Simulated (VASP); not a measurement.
Wanted: the native input for a VASP 6.6.1 run.

| Property | Result |
| --- | --- |
| Task | relaxation of cell and atoms |
| Functional | PBE |
| Potentials or basis | VASP PAW PBE potentials, release 64 (B, As) |
| Cutoff | 500 eV |
| k mesh | 5 × 5 × 2 |
| Occupations | gaussian, width 0.2 eV |
| Spin | no spin polarisation |
| Dipole correction | no |
| Further INCAR settings | ALGO = Normal; EDIFF = 1e-07; IBRION = 2; EDIFFG = -0.08; NSW = 36; ISIF = 3 |

The structure of B5As2 lies in POSCAR:

```
B5As2
1.0
    3.8129640600      0.0000000000      0.0000000000
   -1.9064820300      3.3021237400      0.0000000000
    0.0000000000      0.0000000000      7.9055125800
B As
5 2
Direct
    0.5000000000      0.0000000000      0.5000000000
    0.0000000000      0.5000000000      0.5000000000
    0.5000000000      0.5000000000      0.5000000000
    0.0000000000      0.0000000000      0.0000000000
    0.0000000000      0.0000000000      0.5000000000
    0.0000000000      0.0000000000      0.7736684000
    0.0000000000      0.0000000000      0.2263316000
```

The cell was built from a structure type or drawn by symmetry, and may not be a known phase.

These files were run (other wordings do the same):

INCAR

```
PREC = Accurate
ENCUT = 500
EDIFF = 1E-7
ISMEAR = 0
SIGMA = 0.2
LREAL = False
LASPH = True
NELM = 120
ALGO = Normal
ISIF = 3
LWAVE = False
LCHARG = False
GGA = PE
IBRION = 2
NSW = 36
EDIFFG = -0.08
GGA_COMPAT = False
NELMIN = 4
```

KPOINTS

```
regular mesh
0
Gamma
  5 5 2
```

Potentials or basis: VASP PAW PBE potentials, release 64 (B, As).

Launch:

```sh
$ cat potpaw_PBE.64/B/POTCAR potpaw_PBE.64/As/POTCAR > POTCAR
$ mpirun -np 1 vasp_std > vasp.out
```

Results of the run:

```json
{
  "Relaxed volume": "15.46 Å³/atom",
  "Relaxed cell": "a = 3.403 Å, b = 3.403 Å, c = 10.794 Å, α = 90.00°, β = 90.00°, γ = 120.00°",
  "Space group after relaxing (to 0.1 Å)": "P6/mmm (No. 191)",
  "Energy gained by relaxing": "530.3 meV/atom",
  "Ionic steps": "16",
  "Pressure after relaxing": "-0.1 GPa",
  "Largest force after relaxing": "0.023 eV/Å"
}
```

Caveat: the k points lie up to 0.43 Å⁻¹ apart in the final cell; the highest band isn't always empty, so the run may have too few bands; a cell axis changed by over 15 % at a fixed basis, so the end point is rough; this functional lacks dispersion, which binds the layers, so the pressure and a relaxed spacing across them are unreliable.

Run time: 6.3 min on 1 thread of Intel Xeon 8259CL, on a shared host, peak memory 0.21 GiB.

A second look at the settings:

There is a warning in the output of the VASP run above:

```
Your highest band is occupied at some k-points! Unless you are
performing a calculation for an insulator or semiconductor, without
unoccupied bands, you have included TOO FEW BANDS!! Please increase
the parameter NBANDS in file INCAR to ensure that the highest band
is unoccupied at all k-points. It is always recommended to include
a few unoccupied bands to accelerate the convergence of
molecular-dynamics runs (even for insulators or semiconductors),
since the presence of unoccupied bands improves wavefunction
prediction and helps to suppress 'band-crossings'.
```

With 16 bands the highest one wasn't always empty. A run without an empty band can't tell whether further states should be occupied, and if they should, its results are off.

So the calculation was run again with this line in the INCAR, and nothing else changed:

```
NBANDS = 23
```

The warning no longer appears.

|  | first run | second run |
| --- | --- | --- |
| relaxed volume per atom (Å³) | 15.46 | 15.47 |
| relaxed length of the first cell vector (Å) | 3.403 | 3.403 |
| relaxed length of the third cell vector (Å) | 10.794 | 10.795 |

Here the values hardly move, which could only be known by checking.

Both runs used VASP 6.6.1, the later one in a build with local bug fixes. The second took 272 s on one core of an Intel Xeon Platinum 8259CL, on a shared host.
